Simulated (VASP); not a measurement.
**CdS (Greenockite): a GW gap and what it depends on**

How far does the GW correction to the gap of CdS (Greenockite) depend on the settings? The starting structure is a measured crystal structure from the Crystallography Open Database. Cell and atoms stay as given.

Method: GW on LDA orbitals, with plane waves and PAW data sets made for GW, in VASP 6.6.1.

The database entry behind the starting cell differs from later determinations by our own check (about 0.35 % long), so it need not match the best structure at ambient conditions.

## (1) Set-up

Symmetry: P6_3mc, No. 186, hexagonal system. The conventional cell has a = 4.150 Å, b = 4.150 Å, c = 6.737 Å, α = 90.00°, β = 90.00°, γ = 120.00°. Nearest to Cd lie 4 S at 2.53 to 2.54 Å. S has 4 Cd at 2.53 to 2.54 Å nearest. Farther neighbours and most contacts between anions are not listed.

As a file:

```cif
data_structure
_symmetry_space_group_name_H-M 'P 1'
_symmetry_Int_Tables_number 1
_cell_length_a 4.1500
_cell_length_b 4.1500
_cell_length_c 6.7370
_cell_angle_alpha 90.000
_cell_angle_beta 90.000
_cell_angle_gamma 120.000
_cell_volume 100.48
loop_
_atom_site_label
_atom_site_type_symbol
_atom_site_fract_x
_atom_site_fract_y
_atom_site_fract_z
_atom_site_occupancy
Cd1 Cd 0.66667 0.33333 0.50000 1
Cd2 Cd 0.33333 0.66667 0.00000 1
S3 S 0.66667 0.33333 0.87500 1
S4 S 0.33333 0.66667 0.37500 1
```

## (2) G0W0 (response cutoff 100 eV, 3×3×2 mesh)

It reads the orbitals and their derivatives (WAVECAR and WAVEDER) of a run with the empty bands, which follows a ground-state run; neither is shown.

INCAR

```
SYSTEM = CdS
PREC = Accurate
ENCUT = 300
ISMEAR = 0
SIGMA = 0.01
LREAL = .FALSE.
GGA = CA
NBANDS = 232
ALGO = EVGW0
NELMGW = 1
ENCUTGW = 100
NOMEGA = 40
PRECFOCK = Fast
NBANDSGW = 28
LWAVE = .FALSE.
LCHARG = .FALSE.
```

POSCAR

```
CdS
1.0
    4.1500000000      0.0000000000      0.0000000000
   -2.0750000000      3.5940054257      0.0000000000
    0.0000000000      0.0000000000      6.7370000000
Cd S
2 2
Direct
    0.6666666667      0.3333333333      0.5000000000
    0.3333333333      0.6666666667      0.0000000000
    0.6666666667      0.3333333333      0.8750000000
    0.3333333333      0.6666666667      0.3750000000
```

KPOINTS

```
Automatic mesh
0
Gamma
3 3 2
0 0 0
```

The projector-augmented-wave data sets are Cd_GW and S_GW (LDA family, release 64).

The run is started by

```console
mpirun -np 4 vasp_std
```

Output:

```text
[banner, memory and clock lines left out]
running    4 mpi-ranks, on    1 nodes
 distrk:  each k-point on    4 cores,    1 groups
 distr:  one band on    1 cores,    4 groups

 POSCAR found type information on POSCAR CdS
 POSCAR found :  2 types and       4 ions
|                                                                             |
|           W    W    AA    RRRRR   N    N  II  N    N   GGGG   !!!           |
|           W    W   A  A   R    R  NN   N  II  NN   N  G    G  !!!           |
|           W    W  A    A  R    R  N N  N  II  N N  N  G       !!!           |
|           W WW W  AAAAAA  RRRRR   N  N N  II  N  N N  G  GGG   !            |
|           WW  WW  A    A  R   R   N   NN  II  N   NN  G    G                |
|           W    W  A    A  R    R  N    N  II  N    N   GGGG   !!!           |
|                                                                             |
|     The default for ENCUTGWSOFT is different in this version of VASP.       |
|     please manually set ENCUTGWSOFT =100 in the INCAR file.                 |
|                                                                             |

 LDA part: xc-table for (Slater(with rela. corr.)+CA(PZ))
 , standard interpolation
 found WAVECAR, reading the header
 POSCAR, INCAR and KPOINTS ok, starting setup
 FFT: planning ... GRIDC
 FFT: planning ... GRID_SOFT
 FFT: planning ... GRID
 reading WAVECAR
 the WAVECAR file was read successfully
 initial charge from wavefunction
 available memory per node:    163.32 GB, setting MAXMEM to    167244

 The Fermi energy was updated, please check that it is located mid-gap
 values below the HOMO (VB) or above the LUMO (CB) will cause erroneous energies
 E-fermi :   2.7990

 calculate exact exchange contribution
 the WAVEDER file was read successfully
energies w=
    0.000    0.000    0.391    0.000    0.780    0.000    1.164    0.000
    1.542    0.000    1.912    0.000    2.274    0.000    2.628    0.000
    2.974    0.000    3.314    0.000    3.647    0.000    3.976    0.000
    4.301    0.000    4.626    0.000    4.951    0.000    5.279    0.000
    5.612    0.000    5.953    0.000    6.305    0.000    6.671    0.000
    7.054    0.000    7.460    0.000    7.894    0.000    8.363    0.000
    8.875    0.000    9.441    0.000   10.074    0.000   10.792    0.000
   11.620    0.000   12.591    0.000   13.752    0.000   15.172    0.000
   16.954    0.000   19.267    0.000   22.391    0.000   26.843    0.000
   33.692    0.000   45.537    0.000   70.828    0.000  161.444    0.000
 responsefunction array rank=     248
 LDA part: xc-table for (Slater(with rela. corr.)+CA(PZ))
 , standard interpolation

 min. memory requirement per mpi rank    135.0 MB, per node    539.9 MB

 allocating  10 responsefunctions rank=   248
 shmem allocating  40 responsefunctions rank=   248
 response function shared by NCSHMEM nodes    1
 Doing           10  frequencies on each core in blocks of           40
NQ=   1    0.0000    0.0000    0.0000,
|.........|.........|.........|.........|.........|.........|.........|.........
 performed        216000 updates of chi_q(r,r)
 total number of BLAS operations        104.02 Gflops
NQ=   2    0.3333    0.0000    0.0000,
|.........|.........|.........|.........|.........|.........|.........|.........
 performed        588000 updates of chi_q(r,r)
 total number of BLAS operations        267.21 Gflops
NQ=   3    0.3333    0.3333    0.0000,
|.........|.........|.........|.........|.........|.........|.........|.........
 performed        856000 updates of chi_q(r,r)
 total number of BLAS operations        367.46 Gflops
NQ=   4    0.0000    0.0000    0.5000,
|.........|.........|.........|.........|.........|.........|.........|.........
 performed       1072000 updates of chi_q(r,r)
 total number of BLAS operations        446.82 Gflops
NQ=   5    0.3333    0.0000    0.5000,
|.........|.........|.........|.........|.........|.........|.........|.........
 performed       1444000 updates of chi_q(r,r)
 total number of BLAS operations        599.04 Gflops
NQ=   6    0.3333    0.3333    0.5000,
|.........|.........|.........|.........|.........|.........|.........|.........
 performed       1712000 updates of chi_q(r,r)
 total number of BLAS operations        710.74 Gflops
 resolving degeneracies of screened two electron integrals

 calculate QP shifts <psi_nk| G(iteration)W_0 |psi_nk>: iteration 1
 entering main loop
```

Run time: 94 s. Hardware: 4 MPI ranks of AMD EPYC 7R43, shared host; peak memory 0.67 GiB; 6.2 min of CPU time.

Lines that name or quote the potential files are left out of all logs, and their timing lines are given in words.

Parts of OUTCAR (step 2):

```text
ion  position               nearest neighbor table
   1  0.667  0.333  0.500-   3 2.53   4 2.54   4 2.54   4 2.54
   2  0.333  0.667  0.000-   4 2.53   3 2.54   3 2.54   3 2.54
   3  0.667  0.333  0.875-   1 2.53   2 2.54   2 2.54   2 2.54
   4  0.333  0.667  0.375-   2 2.53   1 2.54   1 2.54   1 2.54

  LATTYP: Found a hexagonal cell.
 ALAT       =     4.1500000000
 C/A-ratio  =     1.6233734940

 Subroutine GETGRP returns: Found 12 space group operations
 (whereof  6 operations were pure point group operations)

The static configuration has the point symmetry C_3v.
 The point group associated with its full space group is C_6v.

 Found      6 irreducible k-points:

   k-points           NKPTS =      6   k-points in BZ     NKDIM =     18   number of bands    NBANDS=    232

   dimension x,y,z NGX =    24 NGY =   24 NGZ =   40
   dimension x,y,z NGXF=    48 NGYF=   48 NGZF=   80

   ENCUT  =  300.0 eV  22.05 Ry    4.70 a.u.   5.86  5.86  9.51*2*pi/ulx,y,z

   NELECT =      36.0000    total number of electrons

  energy-cutoff  :      300.00
  volume of cell :      100.48
      direct lattice vectors                 reciprocal lattice vectors
     4.150000000  0.000000000  0.000000000     0.240963855  0.139120547  0.000000000
    -2.075000000  3.594005426  0.000000000     0.000000000  0.278241094  0.000000000
     0.000000000  0.000000000  6.737000000     0.000000000  0.000000000  0.148434021

 k-points in reciprocal lattice and weights: Automatic mesh
   0.00000000  0.00000000  0.00000000       0.056
   0.33333333  0.00000000  0.00000000       0.333
   0.33333333  0.33333333  0.00000000       0.111
   0.00000000  0.00000000  0.50000000       0.056
   0.33333333  0.00000000  0.50000000       0.333
   0.33333333  0.33333333  0.50000000       0.111

 E-fermi :   2.7990

 QP shifts <psi_nk| G(iteration)W_0 |psi_nk>: iteration 1
 for sc-GW calculations column KS-energies equals QP-energies in previous step
 and V_xc(KS)=  KS-energies - (<T + V_ion + V_H > + <T+V_H+V_ion>^1  + <V_x>^1)
 k-point   1 :       0.0000    0.0000    0.0000
  band No.  KS-energies  QP-energies   sigma(KS)   V_xc(KS)     V^pw_x(r,r')   Z            occupation Imag(sigma)
    ...
     15       1.5712       1.1040     -13.9319     -13.2799     -16.3943       0.7166       2.0000       0.1863
     16       2.2945       1.9094     -14.3194     -13.7870     -16.4782       0.7232       2.0000       0.1775
     17       2.3500       1.9246     -14.4560     -13.8669     -16.7638       0.7220       2.0000       0.1804
     18       2.3500       1.9246     -14.4560     -13.8669     -16.7638       0.7220       2.0000       0.1804
     19       3.2480       3.6844      -9.7926     -10.3706      -5.9033       0.7550       0.0000      -0.0705
     20       4.8641       5.3914      -9.7237     -10.4229      -5.5437       0.7541       0.0000      -0.0772
     21       8.5855       9.1759      -9.2696     -10.0631      -4.8148       0.7441       0.0000      -0.0961
     22       8.5855       9.1759      -9.2696     -10.0631      -4.8148       0.7441       0.0000      -0.0961
    ...

 k-point   2 :       0.3333    0.0000    0.0000
  band No.  KS-energies  QP-energies   sigma(KS)   V_xc(KS)     V^pw_x(r,r')   Z            occupation Imag(sigma)
    ...
     15      -0.2420      -0.7619     -12.9832     -12.2470     -15.5949       0.7062       2.0000       0.2118
     16       0.6992       0.2069     -13.2643     -12.5701     -15.8654       0.7091       2.0000       0.1945
     17       1.4920       1.0562     -13.6388     -13.0331     -15.9109       0.7195       2.0000       0.1784
     18       1.7858       1.3366     -14.0544     -13.4292     -16.4354       0.7185       2.0000       0.1834
     19       5.5367       6.0612     -10.3739     -11.0788      -6.3111       0.7441       0.0000      -0.0769
     20       6.0991       6.6090      -9.5666     -10.2470      -5.3605       0.7495       0.0000      -0.0810
     21       7.4723       7.9380      -9.3854     -10.0136      -5.1656       0.7413       0.0000      -0.0980
     22       8.3141       8.8521      -9.6330     -10.3656      -5.1468       0.7343       0.0000      -0.1127
    ...

 k-point   3 :       0.3333    0.3333    0.0000
  band No.  KS-energies  QP-energies   sigma(KS)   V_xc(KS)     V^pw_x(r,r')   Z            occupation Imag(sigma)
    ...
     15      -0.7978      -1.3205     -11.9635     -11.2122     -14.7590       0.6957       2.0000       0.2224
     16       0.4519      -0.0455     -13.0149     -12.3153     -15.5495       0.7110       2.0000       0.1928
     17       0.4519      -0.0455     -13.0149     -12.3153     -15.5495       0.7110       2.0000       0.1928
     18       0.6994       0.1893     -13.1483     -12.4343     -15.6280       0.7144       2.0000       0.1897
     19       6.7297       7.0331      -8.1993      -8.5992      -4.2780       0.7590       0.0000      -0.0911
     20       7.2432       7.9476     -11.3216     -12.2912      -6.7959       0.7265       0.0000      -0.0853
     21       7.2432       7.9476     -11.3216     -12.2912      -6.7959       0.7265       0.0000      -0.0853
     22       9.2206       9.6151      -9.2269      -9.7651      -4.8767       0.7328       0.0000      -0.1322
    ...

 k-point   4 :       0.0000    0.0000    0.5000
  band No.  KS-energies  QP-energies   sigma(KS)   V_xc(KS)     V^pw_x(r,r')   Z            occupation Imag(sigma)
    ...
     15       1.9455       1.4985     -14.1703     -13.5479     -16.5534       0.7182       2.0000       0.1828
     16       1.9455       1.4985     -14.1703     -13.5479     -16.5534       0.7182       2.0000       0.1828
     17       1.9455       1.4985     -14.1703     -13.5479     -16.5534       0.7182       2.0000       0.1828
     18       1.9455       1.4985     -14.1703     -13.5479     -16.5534       0.7182       2.0000       0.1828
     19       4.9321       5.4443     -10.1363     -10.8210      -6.0665       0.7480       0.0000      -0.0785
     20       4.9321       5.4443     -10.1363     -10.8210      -6.0665       0.7480       0.0000      -0.0785
     21       8.2745       8.8025      -9.5885     -10.3054      -5.1467       0.7366       0.0000      -0.1093
     22       8.2745       8.8025      -9.5885     -10.3054      -5.1467       0.7366       0.0000      -0.1093
    ...

[... 2 further parts left out ...]
```

G0W0 (response cutoff 100 eV, 3×3×2 mesh): the quasiparticle gap on this mesh is 1.760 eV, +0.862 eV from the LDA gap on the same points, with 232 bands.

## (3) G0W0 (response cutoff 160 eV, 3×3×2 mesh)

It reads the orbitals and their derivatives (WAVECAR and WAVEDER) of a run with the empty bands, which follows a ground-state run; neither is shown.

INCAR, as its differences from that of step 2:

```diff
@@ -7,6 +7,6 @@
 GGA = CA
-NBANDS = 232
+NBANDS = 464
 ALGO = EVGW0
 NELMGW = 1
-ENCUTGW = 100
+ENCUTGW = 160
 NOMEGA = 40
```

POSCAR is that of step 2.

KPOINTS is that of step 2.

The run is started by

```console
mpirun -np 4 vasp_std
```

Output:

```text
[banner, memory and clock lines left out]
running    4 mpi-ranks, on    1 nodes
[...]
|                                                                             |
|           W    W    AA    RRRRR   N    N  II  N    N   GGGG   !!!           |
|           W    W   A  A   R    R  NN   N  II  NN   N  G    G  !!!           |
|           W    W  A    A  R    R  N N  N  II  N N  N  G       !!!           |
|           W WW W  AAAAAA  RRRRR   N  N N  II  N  N N  G  GGG   !            |
|           WW  WW  A    A  R   R   N   NN  II  N   NN  G    G                |
|           W    W  A    A  R    R  N    N  II  N    N   GGGG   !!!           |
|                                                                             |
|     The default for ENCUTGWSOFT is different in this version of VASP.       |
|     please manually set ENCUTGWSOFT =160 in the INCAR file.                 |
|                                                                             |

 LDA part: xc-table for (Slater(with rela. corr.)+CA(PZ))
[...]
total number of BLAS operations        763.00 Gflops
NQ=   2    0.3333    0.0000    0.0000,
|.........|.........|.........|.........|.........|.........|.........|.........
 performed       1200000 updates of chi_q(r,r)
 total number of BLAS operations       2055.14 Gflops
NQ=   3    0.3333    0.3333    0.0000,
|.........|.........|.........|.........|.........|.........|.........|.........
 performed       1748000 updates of chi_q(r,r)
 total number of BLAS operations       2992.33 Gflops
NQ=   4    0.0000    0.0000    0.5000,
|.........|.........|.........|.........|.........|.........|.........|.........
 performed       2192000 updates of chi_q(r,r)
 total number of BLAS operations       3819.24 Gflops
NQ=   5    0.3333    0.0000    0.5000,
|.........|.........|.........|.........|.........|.........|.........|.........
 performed       2948000 updates of chi_q(r,r)
 total number of BLAS operations       5078.03 Gflops
NQ=   6    0.3333    0.3333    0.5000,
|.........|.........|.........|.........|.........|.........|.........|.........
 performed       3496000 updates of chi_q(r,r)
 total number of BLAS operations       5967.17 Gflops
 resolving degeneracies of screened two electron integrals

 calculate QP shifts <psi_nk| G(iteration)W_0 |psi_nk>: iteration 1
 entering main loop
[key lines of the parts left out:]
E-fermi :   2.7990
```

Elapsed: 3.9 min, on 4 MPI ranks; peak memory 1.4 GiB.

From OUTCAR (step 3):

```text
 QP shifts <psi_nk| G(iteration)W_0 |psi_nk>: iteration 1
 for sc-GW calculations column KS-energies equals QP-energies in previous step
 and V_xc(KS)=  KS-energies - (<T + V_ion + V_H > + <T+V_H+V_ion>^1  + <V_x>^1)
 k-point   1 :       0.0000    0.0000    0.0000
  band No.  KS-energies  QP-energies   sigma(KS)   V_xc(KS)     V^pw_x(r,r')   Z            occupation Imag(sigma)
    ...
     15       1.5712       0.9007     -14.2200     -13.2799     -16.3943       0.7133       2.0000      -0.0653
     16       2.2945       1.6899     -14.6276     -13.7870     -16.4782       0.7192       2.0000      -0.0754
     17       2.3500       1.7000     -14.7708     -13.8669     -16.7638       0.7191       2.0000      -0.0690
     18       2.3500       1.7000     -14.7708     -13.8669     -16.7638       0.7191       2.0000      -0.0690
     19       3.2480       3.5052     -10.0288     -10.3706      -5.9033       0.7523       0.0000      -0.2996
     20       4.8641       5.2205      -9.9494     -10.4229      -5.5437       0.7526       0.0000      -0.3002
     21       8.5855       9.0464      -9.4418     -10.0631      -4.8148       0.7418       0.0000      -0.2612
     22       8.5855       9.0464      -9.4418     -10.0631      -4.8148       0.7418       0.0000      -0.2612
    ...

[... 1 part as in an earlier step ...]

[... 2 further parts left out ...]
[key lines of the parts left out:]
E-fermi :   2.7990
```

G0W0 (response cutoff 160 eV, 3×3×2 mesh): the quasiparticle gap on this mesh is 1.805 eV, +0.907 eV from the LDA gap on the same points, with 464 bands.

## Correction: the frequency grid was too coarse

VASP gave no warning about it, but the frequency grid of the run of step 3 is coarse. The input set NOMEGA = 40 and nothing else about the grid, which reaches 176 eV with a spacing of 0.70 eV near 10 eV. Unless CSHIFT is set, fewer frequencies also mean a wider broadening of the response, and a wide broadening shifts the quasiparticle levels.

The cure is more frequencies, with the end of the grid's dense part (OMEGAMAX) set by hand. CSHIFT is fixed as well, or the broadening would change with every grid. After a fresh ground state and empty bands, the GW step runs with these changes:

```diff
-NOMEGA = 40
+NOMEGA = 384
+MAXMEM = 1400
+OMEGAMAX = 30
+CSHIFT = 0.2
```

MAXMEM only caps each rank's memory. Started by `mpirun -np 16 vasp_std`, it gives these band edges in OUTCAR:

```text
 k-point   1 :       0.0000    0.0000    0.0000
  band No.  KS-energies  QP-energies   sigma(KS)   V_xc(KS)     V^pw_x(r,r')   Z            occupation Imag(sigma)
    ...
     18       2.3500       1.7633     -14.6990     -13.8669     -16.7638       0.7050       2.0000       0.0257
     19       3.2480       3.5193     -10.0004     -10.3706      -5.9033       0.7327       0.0000      -0.0835
```

One finer run alone wouldn't show convergence, so it is part of a series:

| run | NOMEGA | OMEGAMAX (eV) | CSHIFT (eV) | spacing near 10 eV (eV) | gap (eV) | wall time |
| --- | --- | --- | --- | --- | --- | --- |
| first run | 40 | default | default | 0.70 | 1.805 | 3.9 min |
| the same again | 40 | default | default | 0.70 | 1.805 | 61 s |
| test | 192 | 30 | 0.4 | 0.29 | 1.821 | 1.9 min |
| test | 192 | 30 | 0.2 | 0.29 | 1.760 | 1.9 min |
| rerun | 384 | 30 | 0.2 | 0.15 | 1.756 | 3 min |
| test | 384 | 30 | 0.1 | 0.15 | 1.746 | 3.5 min |

Doubling the grid from 192 to 384 points moves the gap by 4 meV. Halving the broadening from 0.4 to 0.2 eV moves it by 62 meV, and halving it again by 10 meV. That leaves about 0.03 eV of doubt from the frequency integration. Differences are taken before rounding. The first run was on 4 MPI ranks of AMD EPYC 7R43 (Zen 3), shared host. The new runs used another build of VASP 6.6.1, on 16 MPI ranks of AMD EPYC (Zen 4) in a virtual machine, shared host.

Each of these GW runs was repeated in this way:

| run | first gap (eV) | rerun (eV) | change (eV) | NOMEGA | last doubling (eV) | wall time, on various hosts |
| --- | --- | --- | --- | --- | --- | --- |
| G0W0 on LDA, 232 bands, ENCUTGW 100 eV (step 2) | 1.760 | 1.716 | -0.044 | 40 → 384 | 0.000 | 94 s (4 ranks) → 64 s (8 ranks) |
| G0W0 on LDA, 464 bands, ENCUTGW 160 eV (step 3) | 1.805 | 1.756 | -0.049 | 40 → 384 | -0.004 | 3.9 min (4 ranks) → 3 min (16 ranks) |

The coarse grids put every gap too high, by 0.04 to 0.05 eV. The reruns' values replace them. Differences between these gaps change by up to 0.005 eV. Anything else that rests on VASP's first quasiparticle levels still carries the first grid's error. Convergence in the bands, the response cutoff and the k mesh is a separate matter, which this test doesn't settle.

[end of part 1 of 2]

[Lines on the potential files, build, host, timing and source positions are cut from VASP's logs without a mark.]

[Logs are printed without paths, hosts, clocks, repeated set-up lines and the standing remarks that a program may print on its own settings, such as how far it seeks lower states.]

[Hosts, paths, dates, database ids (printed as entryN), source tags and the programs' standing remarks are cut or masked in the printed files.]
